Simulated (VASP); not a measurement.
# MgO (Fm-3m) in VASP: a series of runs, part 2 of 2

VASP 6.6.1. Earlier steps stand in the parts before.

### Step 4. Relaxation of cell and atoms, LDA

Contents of INCAR:

```
PREC = Accurate ; ENCUT = 600
EDIFF = 1E-7 ; ISMEAR = 0
SIGMA = 0.01 ; LREAL = False
LASPH = True ; NELM = 120
ALGO = Normal ; ISIF = 3
LWAVE = False ; LCHARG = False
GGA = CA ; IBRION = 2
NSW = 80 ; EDIFFG = -0.001
GGA_COMPAT = False ; NELMIN = 4
```

Contents of KPOINTS:

```
regular mesh
0
Gamma
  10 10 10
```

Contents of POSCAR:

```
MgO
1.0
    0.0000000000      2.0796349157      2.0796349157
    2.0796349157      0.0000000000      2.0796349157
    2.0796349157      2.0796349157      0.0000000000
Mg O
1 1
Direct
    0.0000000000      0.0000000000      0.0000000000
    0.5000000000      0.5000000000      0.5000000000
```

Potentials or basis: VASP PAW LDA potentials, release 64 (Mg_sv, O).

On the command line:

```
> cat potpaw_LDA.64/Mg_sv/POTCAR potpaw_LDA.64/O/POTCAR > POTCAR
> mpirun -np 1 vasp_std > vasp.out
```

OUTCAR:

```text
PREC = Accurate
   ENCUT = 600
   EDIFF = 1E-7
   ISMEAR = 0
   LREAL = False
   LASPH = True
   NELM = 120
   ISIF = 3
   GGA = CA
   IBRION = 2
   NSW = 80
   EDIFFG = -0.001
   NELMIN = 4

 ion  position               nearest neighbor table
   1  0.000  0.000  0.000-   2 2.08   2 2.08   2 2.08   2 2.08   2 2.08   2 2.08
   2  0.500  0.500  0.500-   1 2.08   1 2.08   1 2.08   1 2.08   1 2.08   1 2.08

  LATTYP: Found a face centered cubic cell.
 ALAT       =     4.1592698314

  Lattice vectors:

 A1 = (   0.0000000000,   2.0796349157,   2.0796349157)
 A2 = (   2.0796349157,   0.0000000000,   2.0796349157)
 A3 = (   2.0796349157,   2.0796349157,   0.0000000000)

Analysis of symmetry for initial positions (statically):
=====================================================================
 Subroutine PRICEL returns:
 Original cell was already a primitive cell.

 Routine SETGRP: Setting up the symmetry group for a
 face centered cubic supercell.

 Subroutine GETGRP returns: Found 48 space group operations
 (whereof 48 operations were pure point group operations)
 out of a pool of 48 trial point group operations.

The static configuration has the point symmetry O_h .

Analysis of symmetry for dynamics (positions and initial velocities):
=====================================================================
 Subroutine PRICEL returns:
 Original cell was already a primitive cell.

 Routine SETGRP: Setting up the symmetry group for a
 face centered cubic supercell.

 Subroutine GETGRP returns: Found 48 space group operations
 (whereof 48 operations were pure point group operations)
 out of a pool of 48 trial point group operations.

The dynamic configuration has the point symmetry O_h .

 Subroutine INISYM returns: Found 48 space group operations
 (whereof 48 operations are pure point group operations),
 and found     1 'primitive' translations

----------------------------------------------------------------------------------------

                                     Primitive cell

  volume of cell :      17.9883

  direct lattice vectors                    reciprocal lattice vectors
     0.000000000  2.079634916  2.079634916    -0.240426815  0.240426815  0.240426815
     2.079634916  0.000000000  2.079634916     0.240426815 -0.240426815  0.240426815
     2.079634916  2.079634916  0.000000000     0.240426815  0.240426815 -0.240426815

  length of vectors
     2.941047903  2.941047903  2.941047903     0.416431460  0.416431460  0.416431460

  position of ions in fractional coordinates (direct lattice)
     0.000000000  0.000000000  0.000000000
     0.500000000  0.500000000  0.500000000

  ion indices of the primitive-cell ions
   primitive index   ion index
                 1           1
                 2           2

----------------------------------------------------------------------------------------

 KPOINTS: regular mesh

Automatic generation of k-mesh.
 Grid dimensions read from file:
 generate k-points for:   10   10   10

 Generating k-lattice:

[... 51 lines left out ...]
 SYSTEM =  unknown system
   PREC   = accura    normal or accurate (medium, high low for compatibility)
   ISTART =      0    job   : 0-new  1-cont  2-samecut
   ICHARG =      2    charge: 1-file 2-atom 10-const
   ISPIN  =      1    spin polarized calculation?
   LNONCOLLINEAR =      F non collinear calculations
   LSORBIT =      F    spin-orbit coupling
   LASPH  =      T    aspherical Exc in radial PAW
   ENCUT  =  600.0 eV  44.10 Ry    6.64 a.u.   5.87  5.87  5.87*2*pi/ulx,y,z
   NELM   =    120;   NELMIN=  4; NELMDL= -5     # of ELM steps
   EDIFF  = 0.1E-06   stopping-criterion for ELM
   LREAL  =      F    real-space projection
   EDIFFG = -.1E-02   stopping-criterion for IOM
   NSW    =     80    number of steps for IOM
   IBRION =      2    ionic relax: 0-MD 1-quasi-New 2-CG
   NFREE  =      1    steps in history (QN), initial steepest desc. (CG)
   ISIF   =      3    stress and relaxation
   ISYM   =      2    0-nonsym 1-usesym 2-fastsym
   POTIM  = 0.5000    time-step for ionic-motion
   TEBEG  =    0.0;   TEEND  =   0.0 temperature during run
   PSTRESS=    0.0 pullay stress
   NELECT =      16.0000    total number of electrons
   NUPDOWN=      -1.0000    fix difference up-down
   EMIN   =  10.00;   EMAX   =-10.00  energy-range for DOS
   EFERMI =   0.00;   METHOD = LEGACY
   ISMEAR =     0;   SIGMA  =   0.01  broadening in eV -4-tet -1-fermi 0-gaus
   EFERMI_NEDOS =   21; number of points for ismear=-14 and -15
   IALGO  =     38    algorithm
   IMIX   =      4    mixing-type and parameters
     AMIX     =   0.40;   BMIX     =  1.00
     AMIX_MAG =   1.60;   BMIX_MAG =  1.00
  volume/ion in A,a.u.               =       8.99        60.70
  Fermi-wavevector in a.u.,A,eV,Ry     =   1.574410  2.975203 33.725653  2.478766
  Thomas-Fermi vector in A             =   2.675548
   LORBIT       =      0    0 simple, 1 ext, 2 COOP (PROOUT), +10 PAW based schemes
   GGA     = CA    functional components
   LHFCALC =     F    Hartree Fock is set to
   AEXX    =    0.0000 exact exchange contribution
   IVDW    =     0    specifies the selected vdW correction
   LEPSILON=     F    determine dielectric tensor
   LRPA    =     F    only Hartree local field effects (RPA)
 conjugate gradient relaxation of ions
 non-spin polarized calculation
 Gauss-broadening in eV      SIGMA  =   0.01
  energy-cutoff  :      600.00
  volume of cell :       17.99
 maximum number of plane-waves:       620
   NGX = 11   NGY = 11   NGZ = 11

--------------------------------------- Ionic step        1  -------------------------------------------

 number of electron      15.9999982 magnetization

 Free energy of the ion-electron system (eV)
  ---------------------------------------------------
  ext. energy  EPLUGINS =         0.00000000
  ---------------------------------------------------
  free energy    TOTEN  =       -13.24588627 eV

  energy without entropy =      -13.24588627  energy(sigma->0) =      -13.24588627

------------------------ aborting loop because EDIFF is reached ----------------------------------------

  FORCE on cell =-STRESS in cart. coord.  units (eV):
  Direction    XX          YY          ZZ          XY          YZ          ZX
  --------------------------------------------------------------------------------------
  -------------------------------------------------------------------------------------
  Total        0.0424347      0.0424347      0.0424347     -0.0000000      0.0000000     -0.0000000
  in kB        3.7795538      3.7795538      3.7795538     -0.0000000      0.0000000     -0.0000000
  external PRESSURE =       3.7795538 kB  Pullay stress =       0.0000000 kB
[... 95 lines left out ...]
--------------------------------------- Ionic step        4  -------------------------------------------

 number of electron      15.9999983 magnetization

 Free energy of the ion-electron system (eV)
  ---------------------------------------------------
  ext. energy  EPLUGINS =         0.00000000
  ---------------------------------------------------
  free energy    TOTEN  =       -13.24594588 eV

  energy without entropy =      -13.24594588  energy(sigma->0) =      -13.24594588

 E-fermi :   3.0958     XC(G=0): -12.1180

 val. band max:        2.8484360834   @ k =   0.0000   0.0000   0.0000
 cond. band min:       7.8810706799   @ k =   0.0000   0.0000   0.0000
 fundamental gap:      5.0326345965
 Fermi energy:         3.0957859018

 k-point     1 :       0.0000    0.0000    0.0000
  band No.  band energies     occupation
      1     -68.3735      2.00000
      2     -35.8360      2.00000
      3     -35.8360      2.00000
      4     -35.8360      2.00000
      5     -14.3256      2.00000
      6       2.8484      2.00000
      7       2.8484      2.00000
      8       2.8484      2.00000
      9       7.8811      0.00000
     10      18.5643      0.00000
     11      18.5643      0.00000
     12      18.5643      0.00000
[... 331 lines left out ...]
 k-point    24 :       0.4000    0.3000    0.0000
  band No.  band energies     occupation
      1     -68.3609      2.00000
      2     -35.9101      2.00000
      3     -35.8655      2.00000
      4     -35.8625      2.00000
      5     -12.9401      2.00000
      6      -0.8808      2.00000
      7       1.4732      2.00000
      8       1.7059      2.00000
      9      12.5532      0.00000
     10      12.9821      0.00000
     11      16.5706      0.00000
     12      21.1771      0.00000

 [... further k-points ...]

------------------------ aborting loop because EDIFF is reached ----------------------------------------

  FORCE on cell =-STRESS in cart. coord.  units (eV):
  Direction    XX          YY          ZZ          XY          YZ          ZX
  --------------------------------------------------------------------------------------
  -------------------------------------------------------------------------------------
  Total        0.0019681      0.0019681      0.0019681      0.0000000      0.0000000      0.0000000
  in kB        0.1748669      0.1748669      0.1748669      0.0000000      0.0000000      0.0000000
  external PRESSURE =       0.1748669 kB  Pullay stress =       0.0000000 kB
[... 17 lines left out ...]
  FREE ENERGIE OF THE ION-ELECTRON SYSTEM (eV)
  ---------------------------------------------------
  free  energy   TOTEN  =       -13.2459458848 eV

  energy  without entropy=      -13.2459458848  energy(sigma->0) =      -13.24594588

 reached required accuracy - stopping structural energy minimisation
```

OSZICAR:

```text
N       E                     dE             d eps       ncg     rms          rms(c)
DAV:   1     0.132723051543E+03    0.13272E+03   -0.11672E+04  1136   0.174E+03
DAV:   2    -0.965505079446E+01   -0.14238E+03   -0.13517E+03  1264   0.433E+02
DAV:   3    -0.147920663290E+02   -0.51370E+01   -0.50997E+01  1432   0.848E+01
[... 26 lines left out ...]
       N       E                     dE             d eps       ncg     rms          rms(c)
DAV:   1    -0.132459488379E+02   -0.30500E-05   -0.64909E-05  1272   0.148E-01    0.152E-02
DAV:   2    -0.132459462671E+02    0.25707E-05   -0.45709E-06  1156   0.346E-02    0.646E-03
DAV:   3    -0.132459458814E+02    0.38578E-06   -0.11538E-06  1328   0.148E-02    0.107E-03
DAV:   4    -0.132459458848E+02   -0.34938E-08   -0.61675E-08   924   0.244E-03
   4 F= -.13245946E+02 E0= -.13245946E+02  d E =-.596128E-04
```

CONTCAR:

```text
MgO
   1.00000000000000
    -0.0000000000000000    2.0813180212666391    2.0813180212666391
     2.0813180212666391   -0.0000000000000000    2.0813180212666391
     2.0813180212666391    2.0813180212666391   -0.0000000000000000
  Mg              O
     1     1
Direct
     0.0000000000000000    0.0000000000000000    0.0000000000000000
     0.5000000000000000    0.5000000000000000    0.5000000000000000

  0.00000000E+00  0.00000000E+00  0.00000000E+00
  0.00000000E+00  0.00000000E+00  0.00000000E+00
```

It used 31 s of CPU time on 1 thread of AMD EPYC 7R13 Processor (Zen 3) (shared host).

Results:

* Free energy: -13.2459 eV
* Relaxed volume: 9.02 Å³/atom
* Relaxed cell: a = 2.943 Å, b = 2.943 Å, c = 2.943 Å, α = 60.00°, β = 60.00°, γ = 60.00°
* Space group after relaxing (to 0.05 Å): Fm-3m (No. 225)
* Energy gained by relaxing: 0.0 meV/atom
* Ionic steps: 4
* Pressure after relaxing: 0.0 GPa
* Band gap on the k mesh: 5.03 eV, direct

Final structure:
```
Mg O
1.0
     0.00000    2.08132    2.08132
     2.08132    0.00000    2.08132
     2.08132    2.08132    0.00000
Mg O
1 1
Cartesian
  0.0000 0.0000 0.0000
  2.0813 2.0813 2.0813
```

Caveat: the cutoff is under 1.25 times the usual one of these potentials, so pressure, stress and relaxed cells hold a basis-set (Pulay) error. Expect the measured gap to be larger: semilocal functionals such as LDA lack the derivative discontinuity.

### Step 5. Summary

```tsv
potentials or basis	smearing	second run	gap on the mesh (eV)	pressure (GPa)	relaxed volume (Å³/atom)
VASP PAW LDA potentials, release 64 (Mg, O)	gaussian 0.02 eV	-	5.15	0.0	8.89
VASP PAW LDA potentials, release 64 (Mg, O)	gaussian 0.01 eV	-	5.15	0.0	8.89
VASP PAW LDA potentials, release 64 (Mg_sv, O)	gaussian 0.01 eV	valence_matched	5.03	0.0	9.02
```

Alike in all rows: task relaxation of cell and atoms; level LDA; no spin polarisation; cell relaxed; k mesh 10 × 10 × 10; cutoff (eV) 600.

Caveats: the cutoff is under 1.25 times the usual one of these potentials, so pressure, stress and relaxed cells hold a basis-set (Pulay) error (some runs).

Absolute energies hang on the potentials; compare differences alone.

A second look at the settings:

There is a fault in the input of one of the VASP runs behind these results (MgO, LDA, 10×10×10 mesh, Mg_sv). ENCUT = 600 eV leaves little margin over the default cutoff (ENMAX) of the Mg_sv potential. An incomplete basis shows most in the stress, where it acts as a false pressure (Pulay stress), and so also in a relaxed cell. The usual choice for stresses is about 1.3 times the largest ENMAX.

The run was repeated with this line in the INCAR, and nothing else changed:

```
ENCUT = 650
```

|  | first run | second run |
| --- | --- | --- |
| relaxed volume per atom (Å³) | 9.02 | 9.00 |
| relaxed length of the first cell vector (Å) | 2.943 | 2.941 |
| gap on the k mesh (eV) | 5.03 | 5.05 |

Here the values hardly move, which could only be known by checking.

Both runs used VASP 6.6.1, the later one in a build with local bug fixes that don't change this comparison. The second took 9.5 s on one core of an Intel Xeon 6975P-C, on a shared host.
